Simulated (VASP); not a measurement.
# Ga2SnSe (P1) in VASP: relaxation of cell and atoms with PBE

Aim: the relaxation of cell and atoms of Ga2SnSe with PBE.

Program: VASP 6.6.1. These are calculated values, not measurements. Logs are shortened: lines on timing, memory, paths and dates and some standing lists are left out, and cuts for length are marked.

**1. The structure**

The typed cell holds 8 atoms: a = 8.992 Å, b = 4.502 Å, c = 5.835 Å, α = 90.81°, β = 89.07°, γ = 90.52°.

The cell was built by a generator and needn't be a form met in nature.

**2. Relaxation of cell and atoms, PBE**

Input file INCAR:

```
SYSTEM = Ga2SnSe
  PREC = Normal
  ENCUT = 520
  EDIFF = 1E-5
  ISMEAR = 0
  SIGMA = 0.15
  LREAL = Auto
  LASPH = .True.
  NELM = 80
  ALGO = Fast
  ISIF = 3
  LWAVE = .False.
  LCHARG = .False.
  GGA = PE
  IBRION = 2
  NSW = 110
  EDIFFG = -0.03
  ISYM = 0
  KPAR = 4
```

Input file KPOINTS:

```
Automatic mesh
0
Gamma
  3 5 4
  0 0 0
```

Input file POSCAR:

```
Ga2SnSe
1.0
    8.9917822300     -0.0401988700      0.0731122100
   -0.0200994300      4.5015314400     -0.0315597400
    0.0474099600     -0.0409301400      5.8342027000
Ga Sn Se
4 2 2
Direct
    0.9931388100      0.4659538500      0.2611414500
    0.4927421900      0.4807313900      0.2953480400
    0.2501346000      0.0545117100      0.7473416800
    0.7558298900      0.0222599400      0.7604072500
    0.2490960200      0.5120375100      0.4916274600
    0.7674040100      0.4867670100      0.5051638600
    0.9972083900      0.0432103300      0.9761250600
    0.4922290400      0.0210543200      0.9991922500
```

Potentials or basis: VASP PAW PBE potentials, release 64 (Ga_d, Sn_d, Se).

Command:

```bash
cat potpaw_PBE.64/Ga_d/POTCAR potpaw_PBE.64/Sn_d/POTCAR potpaw_PBE.64/Se/POTCAR > POTCAR
mpirun -np 4 vasp_std > vasp.out
```

OUTCAR:

```text
SYSTEM = Ga2SnSe
   PREC = Normal
   ENCUT = 520
   EDIFF = 1E-5
   ISMEAR = 0
   LREAL = Auto
   LASPH = .True.
   NELM = 80
   ISIF = 3
   GGA = PE
   IBRION = 2
   NSW = 110
   EDIFFG = -0.03
   ISYM = 0

 ion  position               nearest neighbor table
   1  0.993  0.466  0.261-   6 2.46   7 2.51   5 2.69
   2  0.493  0.481  0.295-   5 2.46   8 2.68   6 2.77
   3  0.250  0.055  0.747-   5 2.56   7 2.62   8 2.65   5 2.84
   4  0.756  0.022  0.760-   7 2.53   6 2.58   8 2.73   6 2.82
   5  0.249  0.512  0.492-   2 2.46   3 2.56   1 2.69   3 2.84
   6  0.767  0.487  0.505-   1 2.46   4 2.58   2 2.77   4 2.82
   7  0.997  0.043  0.976-   1 2.51   4 2.53   3 2.62
   8  0.492  0.021  0.999-   3 2.65   2 2.68   4 2.73

IMPORTANT INFORMATION: All symmetrisations will be switched off!
NOSYMM: (Re-)initialisation of all symmetry stuff for point group C_1.

----------------------------------------------------------------------------------------

                                     Primitive cell

  volume of cell :     236.1180

  direct lattice vectors                    reciprocal lattice vectors
     8.991782230 -0.040198870  0.073112210     0.111222171  0.000490297 -0.000900375
    -0.020099430  4.501531440 -0.031559740     0.000980594  0.222161871  0.001550619
     0.047409960 -0.040930140  5.834202700    -0.001388493  0.001195626  0.171422698

  length of vectors
     8.992169316  4.501686940  5.834538896     0.111226896  0.222169446  0.171432490

  position of ions in fractional coordinates (direct lattice)
     0.993138810  0.465953850  0.261141450
     0.492742190  0.480731390  0.295348040
     0.250134600  0.054511710  0.747341680
     0.755829890  0.022259940  0.760407250
     0.249096020  0.512037510  0.491627460
     0.767404010  0.486767010  0.505163860
     0.997208390  0.043210330  0.976125060
     0.492229040  0.021054320  0.999192250

  ion indices of the primitive-cell ions
   primitive index   ion index
                 1           1
                 2           2
                 3           3
                 4           4
                 5           5
                 6           6
                 7           7
                 8           8

----------------------------------------------------------------------------------------

 KPOINTS: Automatic mesh

Automatic generation of k-mesh.
 Grid dimensions read from file:
[... 87 lines left out ...]
  Fermi-wavevector in a.u.,A,eV,Ry     =   1.195715  2.259574 19.452723  1.429735
  Thomas-Fermi vector in A             =   2.331674
   LORBIT       =      0    0 simple, 1 ext, 2 COOP (PROOUT), +10 PAW based schemes
   GGA     = PE    functional components
   LHFCALC =     F    Hartree Fock is set to
   AEXX    =    0.0000 exact exchange contribution
   IVDW    =     0    specifies the selected vdW correction
   LEPSILON=     F    determine dielectric tensor
   LRPA    =     F    only Hartree local field effects (RPA)
 conjugate gradient relaxation of ions
 non-spin polarized calculation
 RMM-DIIS sequential band-by-band and
 Gauss-broadening in eV      SIGMA  =   0.15
  energy-cutoff  :      520.00
  volume of cell :      236.12
 maximum number of plane-waves:      6382
   NGX = 33   NGY = 17   NGZ = 21

--------------------------------------- Ionic step        1  -------------------------------------------

 number of electron      91.9999960 magnetization

 Free energy of the ion-electron system (eV)
  ---------------------------------------------------
  ext. energy  EPLUGINS =         0.00000000
  ---------------------------------------------------
  free energy    TOTEN  =       -26.98725091 eV

  energy without entropy =      -26.96732862  energy(sigma->0) =      -26.97728976

------------------------ aborting loop because EDIFF is reached ----------------------------------------

  FORCE on cell =-STRESS in cart. coord.  units (eV):
  Direction    XX          YY          ZZ          XY          YZ          ZX
  --------------------------------------------------------------------------------------
  -------------------------------------------------------------------------------------
  Total        2.3234182     -2.1402885      0.5210151     -0.0416233     -2.2254438     -3.2349229
  in kB       15.7655415    -14.5229159      3.5353449     -0.2824348    -15.1007369    -21.9505521
  external PRESSURE =       1.5926568 kB  Pullay stress =       0.0000000 kB
[... 107 lines left out ...]
  FREE ENERGIE OF THE ION-ELECTRON SYSTEM (eV)
  ---------------------------------------------------
  free  energy   TOTEN  =       -27.4607553218 eV

  energy  without entropy=      -27.4421445175  energy(sigma->0) =      -27.45144992

[... ionic steps 4 to 43 ...]

--------------------------------------- Ionic step       44  -------------------------------------------

 number of electron      91.9999956 magnetization

------------------------ aborting loop because EDIFF is reached ----------------------------------------
[... 79 lines left out ...]
--------------------------------------- Ionic step       46  -------------------------------------------

 number of electron      91.9999952 magnetization

 Free energy of the ion-electron system (eV)
  ---------------------------------------------------
  ext. energy  EPLUGINS =         0.00000000
  ---------------------------------------------------
  free energy    TOTEN  =       -27.72680331 eV

  energy without entropy =      -27.71028908  energy(sigma->0) =      -27.71854619

 E-fermi :   3.6488     XC(G=0):  -8.9256

 val. band max:        3.6261127598   @ k =   0.0000   0.2000   0.0000
 cond. band min:       3.6492491944   @ k =   0.3333   0.0000  -0.0000
 fundamental gap:      0.0231364346
 Fermi energy:         3.6487728942

 k-point     1 :       0.0000    0.0000    0.0000
  band No.  band energies     occupation
      1     -17.2191      2.00000
      2     -17.2107      2.00000
      3     -17.1944      2.00000
      4     -17.1879      2.00000
      5     -17.1871      2.00000
      6     -17.1865      2.00000
[... 1381 lines left out ...]
     54       7.6766      0.00000
     55       7.7230      0.00000

 [... further k-points ...]

------------------------ aborting loop because EDIFF is reached ----------------------------------------

  FORCE on cell =-STRESS in cart. coord.  units (eV):
  Direction    XX          YY          ZZ          XY          YZ          ZX
  --------------------------------------------------------------------------------------
  -------------------------------------------------------------------------------------
  Total        0.2086649      0.2175414      0.1791635     -0.0103286     -0.0392639      0.0357353
  in kB        1.4734961      1.5361776      1.2651706     -0.0729361     -0.2772640      0.2523460
  external PRESSURE =       1.4249481 kB  Pullay stress =       0.0000000 kB
[... 23 lines left out ...]
  FREE ENERGIE OF THE ION-ELECTRON SYSTEM (eV)
  ---------------------------------------------------
  free  energy   TOTEN  =       -27.7268033066 eV

  energy  without entropy=      -27.7102890785  energy(sigma->0) =      -27.71854619

 reached required accuracy - stopping structural energy minimisation
```

It took 15 min on 4 MPI ranks of Intel Xeon Platinum 8488C (Sapphire Rapids), shared host; peak memory 0.39 GiB.

Results:

- Free energy: -27.7268 eV
- Relaxed volume: 28.36 Å³/atom
- Relaxed cell: a = 8.866 Å, b = 4.434 Å, c = 5.771 Å, α = 89.96°, β = 90.05°, γ = 89.96°
- Space group after relaxing (to 0.05 Å): Pm (No. 6)
- Energy gained by relaxing: 92.4 meV/atom
- Ionic steps: 46
- Pressure after relaxing: 0.1 GPa
- Largest force after relaxing: 0.026 eV/Å
- Band gap on the k mesh: none (metal or under the smearing width)

Forces on the atoms (eV/Å):
```
Ga   0.003  0.007  0.005
Ga   0.001  0.014  0.001
Ga  -0.008 -0.019  0.016
Ga   0.004  0.001  0.007
Sn   0.002 -0.009 -0.001
Sn  -0.006  0.003 -0.001
Se   0.005  0.005 -0.009
Se   0.000 -0.001 -0.017
```

Step by step:
```csv
step,energy change (eV),largest force (eV/Å),pressure (GPa),volume (Å³)
1,0.0000,2.2724,0.16,236.12
3,-0.4735,0.6555,-0.70,236.86
5,-0.6048,0.4978,0.43,228.81
7,-0.6907,0.3052,-0.08,229.12
9,-0.7189,0.1924,-0.09,228.63
11,-0.7209,0.1814,-0.08,228.45
13,-0.7274,0.1516,-0.15,227.46
15,-0.7301,0.1216,0.25,225.95
17,-0.7325,0.0540,0.54,226.14
19,-0.7329,0.1209,0.42,226.49
21,-0.7340,0.0663,0.15,226.46
23,-0.7360,0.1502,0.02,227.44
25,-0.7363,0.1244,0.21,227.27
27,-0.7365,0.1212,-0.01,227.49
29,-0.7376,0.0571,0.01,227.47
31,-0.7380,0.0538,0.02,227.45
33,-0.7380,0.0654,0.02,227.45
35,-0.7384,0.0532,-0.04,227.54
37,-0.7388,0.0328,0.05,227.56
39,-0.7392,0.0696,-0.05,227.13
41,-0.7393,0.0699,0.03,226.96
43,-0.7393,0.0602,0.17,226.93
45,-0.7394,0.0258,0.19,226.91
46,-0.7396,0.0260,0.14,226.89
```

Final structure:
```
Ga Sn Se
1.0
     8.86600    0.00412   -0.00360
     0.00090    4.43421    0.00104
    -0.00313    0.00268    5.77121
Ga Sn Se
4 2 2
Direct
  0.99961 0.50514 0.25932
  0.49982 0.50218 0.26275
  0.25074 0.02361 0.74756
  0.74854 0.00773 0.74845
  0.24930 0.52383 0.50402
  0.75040 0.50766 0.50499
  0.99973 0.00869 0.00371
  0.49964 0.00769 0.00554
```

The «fundamental gap» in VASP's log is the distance between the sampled levels on either side of the Fermi energy, which even a metal has on a finite mesh.

Follow-up:

There is a warning in the output of the VASP run above:

```
You have a (more or less) 'small supercell' and for smaller cells
it is recommended to use the reciprocal-space projection scheme!
The real-space optimization is not efficient for small cells and it
is also less accurate ...
Therefore, set LREAL=.FALSE. in the INCAR file.
```

LREAL = Auto evaluates the projectors on a real-space grid. That approximation is meant to save time in large cells, and LREAL = .FALSE. avoids its error.

The run was repeated with this line in the INCAR, all else as before:

```
LREAL = .FALSE.
```

The warning no longer appears.

|  | first run | second run |
| --- | --- | --- |
| energy per atom, σ → 0 (eV) | -3.4648 | -3.4647 |
| relaxed volume per atom (Å³) | 28.36 | 28.47 |
| relaxed length of the first cell vector (Å) | 8.866 | 8.883 |
| relaxed length of the second cell vector (Å) | 4.434 | 4.441 |
| relaxed length of the third cell vector (Å) | 5.771 | 5.775 |

Here the values hardly move, which could only be known by checking.

Both runs used VASP 6.6.1, the later one in a build with local bug fixes. The second took 42 min on one core of an Intel Xeon 6975P-C, on a shared host.
